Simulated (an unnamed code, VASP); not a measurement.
# SnBr2: VASP beside the unnamed code, part 2 of 2

Aim: how closely do two programs agree when they are given the same cell, functional and k mesh? The cell is taken from a series of VASP runs on this material, whose earlier steps may have relaxed, scaled or displaced it; both programs get it as it stands. Valence electrons are named where the data sets of a main pair hold unlike numbers.

VASP 6.6.1 and the unnamed code.

So far: Set-up; the unnamed code: band structure, PBEsol, spin-orbit coupling; VASP: band structure, PBEsol, spin-orbit coupling.

## Step 4: Comparison

Known differences besides the potentials themselves: spin-orbit coupling enters by fully relativistic files in the unnamed code and inside the spheres in VASP; the cutoff is 420 eV in the unnamed code and 400 eV in VASP; the unnamed code makes its cores anew for this functional, VASP keeps those of its PBE data sets. Total energies have different zeros and are not compared.

Compared:

```csv
quantity,unnamed code,VASP,difference
pressure (GPa),-0.28,-0.30,+0.02
gap over the path points (eV),1.702,1.705,-0.003
```

Levels at points of the path, from each program's valence-band top (eV; 8 filled, then empty):

```csv
k (reciprocal lattice),unnamed code,VASP
0.000 0.000 0.000,-1.72 -1.72 -1.68 -1.68 -1.33 -1.33 -1.15 -1.15 1.92 1.92 3.27 3.27 3.68 3.68,-1.72 -1.72 -1.68 -1.68 -1.33 -1.33 -1.15 -1.15 1.92 1.92 3.28 3.28 3.67 3.67
0.133 0.000 0.000,-2.01 -2.01 -1.72 -1.72 -1.36 -1.36 -0.56 -0.56 2.32 2.32 3.13 3.13 3.67 3.67,-2.01 -2.01 -1.72 -1.72 -1.36 -1.36 -0.56 -0.56 2.33 2.33 3.13 3.13 3.67 3.67
0.300 0.000 0.000,-2.52 -2.52 -1.79 -1.79 -1.48 -1.48 -0.29 -0.29 2.57 2.57 3.79 3.79 4.03 4.03,-2.53 -2.53 -1.79 -1.79 -1.49 -1.49 -0.29 -0.29 2.57 2.57 3.80 3.80 4.03 4.03
0.467 0.000 0.000,-2.69 -2.69 -2.01 -2.01 -1.61 -1.61 -0.48 -0.48 2.66 2.66 4.01 4.01 4.65 4.65,-2.70 -2.70 -2.00 -2.00 -1.61 -1.61 -0.48 -0.48 2.66 2.66 4.01 4.01 4.65 4.65
0.467 0.067 0.000,-2.72 -2.72 -2.03 -2.03 -1.67 -1.67 -0.46 -0.46 2.78 2.78 4.02 4.02 4.66 4.66,-2.73 -2.73 -2.03 -2.03 -1.67 -1.67 -0.46 -0.46 2.78 2.78 4.03 4.03 4.67 4.67
0.411 0.178 0.000,-2.80 -2.80 -2.13 -2.13 -1.87 -1.87 -0.37 -0.37 3.35 3.35 4.09 4.09 4.59 4.59,-2.80 -2.80 -2.12 -2.12 -1.88 -1.88 -0.37 -0.37 3.36 3.36 4.10 4.10 4.59 4.59
0.356 0.289 0.000,-2.95 -2.95 -2.16 -2.16 -2.03 -2.03 -0.34 -0.34 3.90 3.90 4.19 4.19 4.48 4.48,-2.95 -2.95 -2.16 -2.16 -2.03 -2.03 -0.34 -0.34 3.91 3.91 4.19 4.19 4.48 4.48
0.289 0.289 0.000,-2.86 -2.86 -2.22 -2.22 -1.94 -1.94 -0.33 -0.33 3.83 3.83 4.10 4.10 4.47 4.47,-2.86 -2.86 -2.22 -2.22 -1.94 -1.94 -0.33 -0.33 3.84 3.84 4.10 4.10 4.47 4.47
0.178 0.178 0.000,-2.26 -2.26 -2.09 -2.09 -1.53 -1.53 -0.22 -0.22 3.08 3.08 3.40 3.40 4.12 4.12,-2.26 -2.26 -2.09 -2.09 -1.53 -1.53 -0.22 -0.22 3.09 3.09 3.40 3.40 4.12 4.12
0.067 0.067 0.000,-1.84 -1.84 -1.79 -1.79 -1.35 -1.35 -0.65 -0.65 2.25 2.25 3.14 3.14 3.65 3.65,-1.84 -1.84 -1.79 -1.79 -1.36 -1.36 -0.65 -0.65 2.25 2.25 3.14 3.14 3.65 3.65
```

The largest component of a force difference here is 6 meV/Å. Among the levels compared at these points, filled levels agree within 6 meV and empty ones within 12 meV. The unnamed code's pressure holds a Pulay correction of 0.02 GPa; VASP's holds none.

## Step 5: unnamed code: single point, PBEsol, spin-orbit coupling

A single point takes one fixed geometry, so differences don't come from the geometry; what else differs is listed under the comparison.

The cell is taken from a series of VASP runs on this material, whose earlier steps may have relaxed, scaled or displaced it; both programs get it as it stands.

input.yaml

```yaml
crystal:
  lattice:
    - [4.329809804, 0.0, 0.0]
    - [-2.164904902, 3.749725283, 0.0]
    - [0.0, 0.0, 6.559905]
  atoms:
    - { symbol: Sn, position: [0.0, 0.0, 0.5] }
    - { symbol: Br, position: [0.666666667, 0.333333333, 0.250509944] }
    - { symbol: Br, position: [0.333333333, 0.666666667, 0.749490056] }
hamiltonian:
  xc: pbesol
  pseudopotentials: { kind: paw_fr }
magnetization:
  noncollinear: true
  spin_orbit: true
kpoints:
  mp_grid: { grid: [8, 8, 4] }
scf:
  occupations: { method: gaussian, width: 0.02 }
  n_extra_bands: 8
output:
  forces: true
  stress: true
  eigenvalues: true
```

On the command line:

```sh
$ dft run input.yaml --threads 2 --pin off --max-ram 4608MiB --backend cpu --events-out ev --progress --plain --runs-dir out
```

Numbers of over 12 decimals in the logs are rounded to 6 here.

What it wrote:

```text
[...]
Crystal: 3 atoms, lattice volume = 106.504 Å³
Basis set: ecut = 420 eV, 2055 PW (Γ), exchange–correlation on 60×60×90 points (8 copies of the dense FFT grid, shifted against one another)
Bands: 36, of which v1, the nominal top of the filled ones, is band 28 counted from 1 (27 counted from 0)
Symmetry: 12 space group operations + 12 with time reversal
[...]
k-point 0: bands = [... 24 lower, 1.8549, 1.8549, 2.0366, 2.0366, 5.1051, 5.1051, 6.4625, 6.4625, ... 4 higher]
  k-point 1: bands = [... 24 lower, 1.5690, 1.5690, 2.5978, 2.5978, 5.0045, 5.0045, 6.4010, 6.4010, ... 4 higher]
  k-point 2: bands = [... 24 lower, 1.6033, 1.6033, 2.9003, 2.9003, 4.8906, 4.8906, 6.3415, 6.3415, ... 4 higher]
  k-point 34: bands = [... 24 lower, 1.6405, 1.6405, 3.1168, 3.1168, 6.5554, 6.5554, 6.8719, 6.8719, ... 4 higher]
[key lines of the parts left out:]
SCF converged after 8 iterations
Magnetization: |M| = 0.0000 μB,  M = (+0.0000, +0.0000, +0.0000) μB
Free energy (F): -11427.697517 eV
Fermi energy:    4.003919 eV
P = ⅓ Tr σ = -0.2822 GPa (-2.822 kbar)
```

Elapsed: 19 s, on 2 threads of Arm Neoverse N1, shared host; peak memory 0.61 GiB; 38 s of CPU time.

The run ends at a pressure of -0.28 GPa, with forces up to 8.7e-4 eV/Å.

## Step 6: VASP: single point, PBEsol, spin-orbit coupling

The same cell, functional, mesh and smearing now go to VASP, with its own data sets.

INCAR

```
SYSTEM = SnBr2
PREC = Accurate
ENCUT = 400
EDIFF = 1E-08
NELM = 100
ISMEAR = 0
SIGMA = 0.02
LREAL = .FALSE.
ALGO = Normal
GGA = PS
LNONCOLLINEAR = .TRUE.
MAGMOM = 0 0 0 0 0 0 0 0 0
NBANDS = 40
GGA_COMPAT = .FALSE.
LASPH = .TRUE.
LSORBIT = .TRUE.
LORBIT = 11
LWAVE = .FALSE.
LCHARG = .FALSE.
KPAR = 4
```

POSCAR

```
SnBr2
1.0
    4.3298098040      0.0000000000      0.0000000000
   -2.1649049020      3.7497252830      0.0000000000
    0.0000000000      0.0000000000      6.5599050000
Sn Br
1 2
Direct
    0.0000000000      0.0000000000      0.5000000000
    0.6666666670      0.3333333330      0.2505099440
    0.3333333330      0.6666666670      0.7494900560
```

KPOINTS

```
Automatic mesh
0
Gamma
8 8 4
0 0 0
```

KPOINTS_OPT

```
points round the band edges
26
Reciprocal
  0.3333333300   0.3333333300   0.5000000000 1
  0.0000000000   0.0000000000   0.5000000000 1
  0.3278204449   0.3360897725   0.5000000000 1
  0.3388462151   0.3305768875   0.5000000000 1
  0.3333333300   0.3285590315   0.5000000000 1
  0.3333333300   0.3381076285   0.5000000000 1
  0.3333333300   0.3333333300   0.4916476695 1
  0.3333333300   0.3333333300   0.5083523305 1
  0.3126600110   0.3436699895   0.5000000000 1
  0.3540066490   0.3229966705   0.5000000000 1
  0.3333333300   0.3154297106   0.5000000000 1
  0.3333333300   0.3512369494   0.5000000000 1
  0.3333333300   0.3333333300   0.4686787608 1
  0.3333333300   0.3333333300   0.5313212392 1
 -0.0055128851   0.0027564425   0.5000000000 1
  0.0055128851  -0.0027564425   0.5000000000 1
  0.0000000000  -0.0047742985   0.5000000000 1
  0.0000000000   0.0047742985   0.5000000000 1
  0.0000000000   0.0000000000   0.4916476695 1
  0.0000000000   0.0000000000   0.5083523305 1
 -0.0206733190   0.0103366595   0.5000000000 1
  0.0206733190  -0.0103366595   0.5000000000 1
  0.0000000000  -0.0179036194   0.5000000000 1
  0.0000000000   0.0179036194   0.5000000000 1
  0.0000000000   0.0000000000   0.4686787608 1
  0.0000000000   0.0000000000   0.5313212392 1
```

PAW data sets: Sn_d and Br (PBE family, release 64).

On the command line:

```sh
$ mpirun -np 4 vasp_ncl
```

What it wrote:

```text
[banner, memory and clock lines left out]
running    4 mpi-ranks, on    1 nodes
[...]
[... a notice as in an earlier step ...]

 LDA part: xc-table for (Slater+PW92), standard interpolation
 POSCAR, INCAR and KPOINTS ok, starting setup
[...]
entering main loop
       N       E                     dE             d eps       ncg     rms          rms(c)
[... 11 cycles as in an earlier step ...]
DAV:  12    -0.102398668689E+02   -0.24791E-05   -0.69817E-06  3808   0.169E-02    0.647E-03
DAV:  13    -0.102398675210E+02   -0.65218E-06   -0.57379E-07  3136   0.560E-03    0.353E-03
DAV:  14    -0.102398683423E+02   -0.82130E-06   -0.10668E-06  2992   0.792E-03    0.118E-03
DAV:  15    -0.102398683407E+02    0.16189E-08   -0.86276E-08  3032   0.219E-03
   1 F= -.10239868E+02 E0= -.10239868E+02  d E =-.309939E-19  mag=    -0.0000     0.0000    -0.0000
 Start KPOINTS_OPT (optional k-point list driver)
k-point batch [1-26\26]
       N       E                     dE             ncg
DAV:   1    -0.242431251256E+02   -0.12556E+05     2248
DAV:   2    -0.576791078740E+04   -0.57437E+04     2280
DAV:   3    -0.673257967844E+04   -0.96467E+03     2480
DAV:   4    -0.677781929943E+04   -0.45240E+02     2448
[...]
DAV:   8    -0.677902017862E+04   -0.48224E-04     2784
DAV:   9    -0.677902017993E+04   -0.13062E-05     2920
DAV:  10    -0.677902017993E+04   -0.70859E-08     1624
```

From OUTCAR (step 6):

```text
  Total       -0.2714153     -0.2714153     -0.0794723     -0.0000000     -0.0000000      0.0000000
  in kB       -4.0829971     -4.0829971     -1.1955302     -0.0000000     -0.0000000      0.0000000
  external PRESSURE =      -3.1205081 kB  Pullay stress =       0.0000000 kB

 POSITION                                       TOTAL-FORCE (eV/Angst)
 -----------------------------------------------------------------------------------
      0.00000      0.00000      3.27995         0.000000      0.000000      0.000000
      2.16490      1.24991      1.64332         0.000000     -0.000000     -0.005377
     -0.00000      2.49982      4.91658        -0.000000      0.000000      0.005377
 -----------------------------------------------------------------------------------
    total drift:                               -0.000000      0.000000      0.000000

  FREE ENERGIE OF THE ION-ELECTRON SYSTEM (eV)
  ---------------------------------------------------
  free  energy   TOTEN  =       -10.2398683407 eV

  energy  without entropy=      -10.2398683407  energy(sigma->0) =      -10.23986834

 magnetization (x)
# of ion       s       p       d       tot
------------------------------------------
    1        0.000   0.000   0.000   0.000
    2       -0.000   0.000   0.000   0.000
    3       -0.000   0.000   0.000   0.000
--------------------------------------------------
tot         -0.000   0.000   0.000   0.000

 magnetization (y)
# of ion       s       p       d       tot
------------------------------------------
    1        0.000   0.000   0.000   0.000
    2        0.000  -0.000  -0.000  -0.000
    3        0.000  -0.000  -0.000  -0.000
--------------------------------------------------
tot          0.000  -0.000  -0.000  -0.000

[... 3 parts as in an earlier step ...]

[... 1 further part left out ...]
[key lines of the parts left out:]
E-fermi :   1.3254
```

The gap is read at the computed k points alone, so it is an upper bound if they miss the band edges.

## Step 7: Differences

The two programs side by side:

```csv
quantity,unnamed code,VASP,difference
pressure (GPa),-0.28,-0.31,+0.03
gap as sampled (VASP's with further points off the mesh) (eV),1.774,1.705,+0.069
```

The largest component of a force difference here is 6 meV/Å. The unnamed code's pressure holds a Pulay correction of 0.02 GPa; VASP's holds none.

## Step 8: What came out

| Quantity | Value |
| --- | --- |
| largest difference of a filled level at the path points (band structure, PBEsol, spin-orbit coupling) | 5.8 meV |
| difference in gap as sampled (VASP's with further points off the mesh) (single point, PBEsol, spin-orbit coupling) | 0.069 eV |

In words: The difference in gap as sampled (VASP's with further points off the mesh) is 0.069 eV (single point, PBEsol, spin-orbit coupling), within the 0.08 eV picked in this series as the mark of a large difference. 5 further pairs of this series are not shown here. How closely two codes agree says nothing of how well the functional describes the real material.

## Going back: two gaps read on unlike k points

Besides its 8×8×4 mesh, VASP's effective-mass run in step 6 was given 26 more k points in KPOINTS_OPT, and its gap of 1.705 eV was read over all of them. It found its valence top at (0.333, 0.333, 0.5), off the mesh. The unnamed code's gap is read on the mesh alone, so a comparison of the two mixes the programs' difference with one of sampling.

Below, "first run" is VASP's effective-mass run in step 6. The rerun leaves KPOINTS_OPT out, so that both programs see the same points.

Started by `mpirun -np 4 vasp_ncl`, the last run ends with:

```text
DAV:  13    -0.102398675205E+02   -0.65215E-06   -0.57379E-07  3136   0.560E-03    0.353E-03
DAV:  14    -0.102398683418E+02   -0.82124E-06   -0.10668E-06  2992   0.792E-03    0.118E-03
DAV:  15    -0.102398683401E+02    0.16362E-08   -0.86280E-08  3032   0.219E-03
   1 F= -.10239868E+02 E0= -.10239868E+02  d E =-.309939E-19  mag=     0.0000     0.0000    -0.0000
```

The runs side by side:

| run | k mesh | extra k points | gap (eV) |
| --- | --- | --- | --- |
| first run | 8×8×4 | 26 | 1.705 |
| the same again | 8×8×4 | 26 | 1.705 |
| rerun | 8×8×4 | 0 | 1.777 |

The first run was on 4 MPI ranks of Intel Xeon 6975P-C (Granite Rapids), shared host. The later ones used another build of VASP 6.6.1, on AMD EPYC (Zen 3 and Zen 4) in virtual machines on shared hosts, so their times compare only roughly.

On the mesh alone VASP's gap is 1.777 eV. The first run's 1.705 eV is the better estimate of the gap itself, since it saw more of the zone, but only the rerun's can be set beside the unnamed code's (differences are the unnamed code less VASP):

| gap (eV) | unnamed code | VASP, first | VASP, rerun | difference, first | difference, rerun |
| --- | --- | --- | --- | --- | --- |
| PBEsol with spin-orbit coupling effective-mass run (step 6), the unnamed code on PAW | 1.774 | 1.705 | 1.777 | +0.069 | -0.003 |

For this pair, the last column replaces the difference in the gap given above, and any verdict drawn from it.

[Lines on the potential files, build, host, timing and source positions are cut from VASP's logs without a mark.]

[Logs are printed without paths, hosts, clocks, repeated set-up lines and the standing remarks that a program may print on its own settings, such as how far it seeks lower states.]

[Hosts, paths, dates, database ids (printed as entryN), source tags and the programs' standing remarks are cut or masked in the printed files.]

[VASP runs that did not converge can be left out without a line of their own.]
